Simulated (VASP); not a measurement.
# SnO2 (P4_2/mnm) in VASP: dielectric tensor with r2SCAN

Aim: the dielectric tensor of SnO2 with r2SCAN.

Program: VASP 6.6.1. These are calculated values, not measurements. Logs are shortened: lines on timing, memory, paths and dates and some standing lists are left out, and cuts for length are marked.

## (1) The cell of the first run

It takes space group P4_2/mnm (No. 136, tetragonal). The conventional cell has a = 4.761 Å, b = 4.761 Å, c = 3.232 Å, α = 90.00°, β = 90.00°, γ = 90.00°. Sn (site symmetry mmm) has 6 O at 2.06 to 2.08 Å within 2.7 Å. Within 2.7 Å of O (site symmetry m2m) lie 3 Sn at 2.06 to 2.08 Å and 1 O at 2.61 Å.

## (2) Dielectric tensor, r2SCAN (uniaxial z strain +1.0%)

File INCAR:

```
ALGO     = Normal         # electronic algorithm
EDIFF    = 1E-8           # SCF threshold, eV
ENCUT    = 520            # plane-wave cutoff, eV
ISIF     = 2              # what is computed and relaxed
ISMEAR   = 0              # smearing method
LASPH    = T              # aspherical terms in the spheres
LCALCEPS = T            
LCHARG   = F              # write CHGCAR
LMIXTAU  = T            
LREAL    = F              # projectors in reciprocal space
LWAVE    = F              # write WAVECAR
METAGGA  = R2SCAN         # meta-GGA
NELM     = 100            # most SCF steps
PREC     = Accurate       # precision mode
SIGMA    = 0.01           # smearing width, eV
```

File KPOINTS:

```
k-points
0
Gamma
  4 4 6
```

File POSCAR:

```
SnO2
1.0
    4.7605737245      0.0000000000      0.0000000000
    0.0000000000      4.7605737245      0.0000000000
    0.0000000000      0.0000000000      3.2320810738
Sn O
2 4
Direct
    0.0000000000      0.0000000000      0.0000000000
    0.5000000000      0.5000000000      0.5000000000
    0.3063022198      0.3063022198      0.0000000000
    0.1936977802      0.8063022198      0.5000000000
    0.8063022198      0.1936977802      0.5000000000
    0.6936977802      0.6936977802      0.0000000000
```

Potentials or basis: VASP PAW PBE potentials, release 64 (Sn_d, O).

On the command line:

```bash
$ cat potpaw_PBE.64/Sn_d/POTCAR potpaw_PBE.64/O/POTCAR > POTCAR
$ mpirun -np 1 vasp_std > vasp.out
```

OUTCAR:

```text
EDIFF = 1E-8
   ENCUT = 520
   ISIF = 2
   ISMEAR = 0
   LASPH = T
   LREAL = F
   METAGGA = R2SCAN
   NELM = 100
   PREC = Accurate

 ion  position               nearest neighbor table
   1  0.000  0.000  0.000-   3 2.06   6 2.06   5 2.08   4 2.08   4 2.08   5 2.08   2 3.73   2 3.73
                             2 3.73   2 3.73   2 3.73   2 3.73   2 3.73   2 3.73
   2  0.500  0.500  0.500-   4 2.06   5 2.06   3 2.08   6 2.08   3 2.08   6 2.08   1 3.73   1 3.73
                             1 3.73   1 3.73   1 3.73   1 3.73   1 3.73   1 3.73
   3  0.306  0.306  0.000-   1 2.06   2 2.08   2 2.08
   4  0.194  0.806  0.500-   2 2.06   1 2.08   1 2.08
   5  0.806  0.194  0.500-   2 2.06   1 2.08   1 2.08
   6  0.694  0.694  0.000-   1 2.06   2 2.08   2 2.08

  LATTYP: Found a simple tetragonal cell.
 ALAT       =     4.7605737245
 C/A-ratio  =     0.6789267977

  Lattice vectors:

 A1 = (   4.7605737245,   0.0000000000,   0.0000000000)
 A2 = (   0.0000000000,   4.7605737245,   0.0000000000)
 A3 = (   0.0000000000,   0.0000000000,   3.2320810738)

Analysis of symmetry for initial positions (statically):
=====================================================================
 Subroutine PRICEL returns:
 Original cell was already a primitive cell.

 Routine SETGRP: Setting up the symmetry group for a
 simple tetragonal supercell.

 Subroutine GETGRP returns: Found 16 space group operations
 (whereof  8 operations were pure point group operations)
 out of a pool of 16 trial point group operations.

The static configuration has the point symmetry D_2h.
 The point group associated with its full space group is D_4h.

Analysis of symmetry for dynamics (positions and initial velocities):
=====================================================================
 Subroutine PRICEL returns:
 Original cell was already a primitive cell.

 Routine SETGRP: Setting up the symmetry group for a
 simple tetragonal supercell.

 Subroutine GETGRP returns: Found 16 space group operations
 (whereof  8 operations were pure point group operations)
 out of a pool of 16 trial point group operations.

The dynamic configuration has the point symmetry D_2h.
 The point group associated with its full space group is D_4h.

[... 164 lines left out ...]
 Fermi energy:         5.5151253203

 k-point     1 :       0.0000    0.0000    0.0000
  band No.  band energies     occupation
      1     -16.2666      2.00000
      2     -15.3623      2.00000
      3     -15.1059      2.00000
      4     -15.1059      2.00000
      5     -15.0844      2.00000
      6     -15.0557      2.00000
[... 805 lines left out ...]
     30   10000.0000      0.00000
     31   10000.0000      0.00000

------------------------ aborting loop because EDIFF is reached ----------------------------------------

            Ionic dipole moment: p[ion]=(   -33.32402   -33.32402   -42.01705 ) |e| Angst

 Total electronic dipole moment: p[elc]=(     4.76057     4.76057    -3.21885 ) |e| Angst

 MACROSCOPIC STATIC DIELECTRIC TENSOR (including local field effects)
 ------------------------------------------------------
           3.923982     0.000000     0.000000
           0.000000     3.923982     0.000000
           0.000000     0.000000     4.269753
 ------------------------------------------------------

 PIEZOELECTRIC TENSOR (including local field effects) (e Angst)
          XX          YY          ZZ          XY          YZ          ZX
  --------------------------------------------------------------------------------
  x     0.00000     0.00000     0.00000     0.00000     0.00000     0.00000
  y     0.00000     0.00000     0.00000     0.00000     0.00000     0.00000
  z     0.00000     0.00000     0.00000     0.00000     0.00000     0.00000

 PIEZOELECTRIC TENSOR (including local field effects) (C/m^2)
          XX          YY          ZZ          XY          YZ          ZX
  --------------------------------------------------------------------------------
  x     0.00000     0.00000     0.00000     0.00000     0.00000     0.00000
  y     0.00000     0.00000     0.00000     0.00000     0.00000     0.00000
  z     0.00000     0.00000     0.00000     0.00000     0.00000     0.00000

 BORN EFFECTIVE CHARGES (including local field effects) (in |e|, cummulative output)
 ---------------------------------------------------------------------------------
 ion    1
    1     4.08156     0.39549     0.00000
    2     0.39549     4.08156     0.00000
    3     0.00000     0.00000     4.47515
 ion    2
    1     4.08156    -0.39549     0.00000
    2    -0.39549     4.08156     0.00000
    3     0.00000     0.00000     4.47515
 ion    3
    1    -2.04078    -0.66431     0.00000
    2    -0.66431    -2.04078     0.00000
    3     0.00000     0.00000    -2.23758
 ion    4
    1    -2.04078     0.66431     0.00000
    2     0.66431    -2.04078     0.00000
    3     0.00000     0.00000    -2.23758
 ion    5
    1    -2.04078     0.66431     0.00000
    2     0.66431    -2.04078     0.00000
    3     0.00000     0.00000    -2.23758
 ion    6
    1    -2.04078    -0.66431     0.00000
    2    -0.66431    -2.04078     0.00000
    3     0.00000     0.00000    -2.23758

  FORCE on cell =-STRESS in cart. coord.  units (eV):
  Direction    XX          YY          ZZ          XY          YZ          ZX
  --------------------------------------------------------------------------------------
  -------------------------------------------------------------------------------------
  Total       -0.2836963     -0.2836963     -1.3096344      0.0000000      0.0000000      0.0000000
  in kB       -6.2053100     -6.2053100    -28.6457246      0.0000000      0.0000000      0.0000000
  external PRESSURE =     -13.6854482 kB  Pullay stress =       0.0000000 kB

 VOLUME and BASIS-vectors are now :
 -----------------------------------------------------------------------------
  energy-cutoff  :      520.00
  volume of cell :       73.25
      direct lattice vectors                 reciprocal lattice vectors
     4.760573725  0.000000000  0.000000000     0.210058715  0.000000000  0.000000000
     0.000000000  4.760573725  0.000000000     0.000000000  0.210058715  0.000000000
     0.000000000  0.000000000  3.232081074     0.000000000  0.000000000  0.309398179

 POSITION                                       TOTAL-FORCE (eV/Angst)
 -----------------------------------------------------------------------------------
      0.00000      0.00000      0.00000        -0.000000      0.000000      0.000000
      2.38029      2.38029      1.61604        -0.000000      0.000000      0.000000
      1.45817      1.45817      0.00000        -0.016168     -0.016168      0.000000
      0.92211      3.83846      1.61604         0.016168     -0.016168      0.000000
      3.83846      0.92211      1.61604        -0.016168      0.016168      0.000000
      3.30240      3.30240      0.00000         0.016168      0.016168      0.000000
 -----------------------------------------------------------------------------------
    total drift:                                0.000000      0.000000     -0.000000

  FREE ENERGIE OF THE ION-ELECTRON SYSTEM (eV)
  ---------------------------------------------------
  free  energy   TOTEN  =       -84.5943597561 eV

  energy  without entropy=      -84.5943597561  energy(sigma->0) =      -84.59435976
```

It took 82 min on 1 thread of Oxide Virtual Turin-like, shared host; peak memory 0.41 GiB.

What came out:

* Band gap on the k mesh: 1.65 eV
* Electronic dielectric tensor (diagonal): 3.92, 3.92, 4.27
* Born charges (mean of the diagonal): Sn +4.21; O -2.11 e

Levels at points of the mesh, in eV from the valence-band top:
```
           k point  band 22  band 23  band 24  band 25  band 26  band 27  band 28  band 29  band 30  band 31
(0.00, 0.00, 0.00)    -1.24    -1.24    -0.75    -0.75     0.00     1.65     6.61     6.93     6.93    11.10
(0.50, 0.00, 0.00)    -1.94    -1.19    -1.19    -0.61    -0.61     4.88     4.88     7.66     7.66    11.82
(0.50, 0.50, 0.00)    -1.94    -1.32    -1.32    -0.89    -0.89     5.28     5.28     8.09     8.09    11.86
(0.00, 0.00, 0.50)    -2.56    -1.64    -1.64    -1.25    -1.25     6.74     6.74    10.48    10.48    11.36
(0.50, 0.00, 0.50)    -1.71    -1.08    -1.08    -0.67    -0.67     7.03     7.03     8.81     8.81    11.74
(0.50, 0.50, 0.50)    -2.32    -0.94    -0.94    -0.82    -0.82     5.44     5.44     9.59     9.59    11.72
```

Electronic dielectric tensor:
```
3.92 0.00 0.00
0.00 3.92 0.00
0.00 0.00 4.27
```

Born effective charge tensors (e):
atom 1, Sn
```
4.08 0.40 0.00
0.40 4.08 0.00
0.00 0.00 4.48
```
atom 2, Sn
```
 4.08 -0.40  0.00
-0.40  4.08  0.00
 0.00  0.00  4.48
```
atom 3, O
```
-2.04 -0.66  0.00
-0.66 -2.04  0.00
 0.00  0.00 -2.24
```
atom 4, O
```
-2.04  0.66  0.00
 0.66 -2.04  0.00
 0.00  0.00 -2.24
```
atom 5, O
```
-2.04  0.66  0.00
 0.66 -2.04  0.00
 0.00  0.00 -2.24
```
atom 6, O
```
-2.04 -0.66  0.00
-0.66 -2.04  0.00
 0.00  0.00 -2.24
```

Dipole moments of the cell (e·Å, modulo the quantum; the electronic one includes what the last applied field induces): ionic -33.324, -33.324, -42.017; electronic 4.761, 4.761, -3.219

Caveat: the cell differs from its parent crystal (uniaxial z strain +1.0%); the structure was generated, so it needn't be the stable form of SnO2; the PAW data sets were made with another functional, which shifts forces and pressure a little; spin-orbit coupling is left out, which moves the levels of the heavy elements.

A second look at the settings:

The output of the VASP run above holds a warning:

```
One or more components of EFIELD_PEAD are too large for comfort. In
all probability, you are too near to the onset of Zener tunneling.
Possible SOLUTIONS:
) Choose a smaller electric field.
) Use a less dense grid of k-points.
```

The finite field is too strong for this gap and k mesh. Near the onset of Zener tunnelling the polarised state is no longer stable, and the response needn't be linear. A weaker field also needs a tight EDIFF, as the signal shrinks with it.

So the calculation was run again with this line in the INCAR, and nothing else changed:

```
EFIELD_PEAD = 0.002 0.002 0.002
```

The warning no longer appears.

|  | first run | second run |
| --- | --- | --- |
| electronic dielectric constant, mean of the diagonal | 4.04 | 4.03 |
| largest Born charge in size, mean of the diagonal (e) | 4.21 | 4.21 |

Here the values hardly move, which could only be known by checking.

Both runs used VASP 6.6.1, the later one in a build with local bug fixes. The second took 18 min on one core of an Intel Xeon 6975P-C, on a shared host.
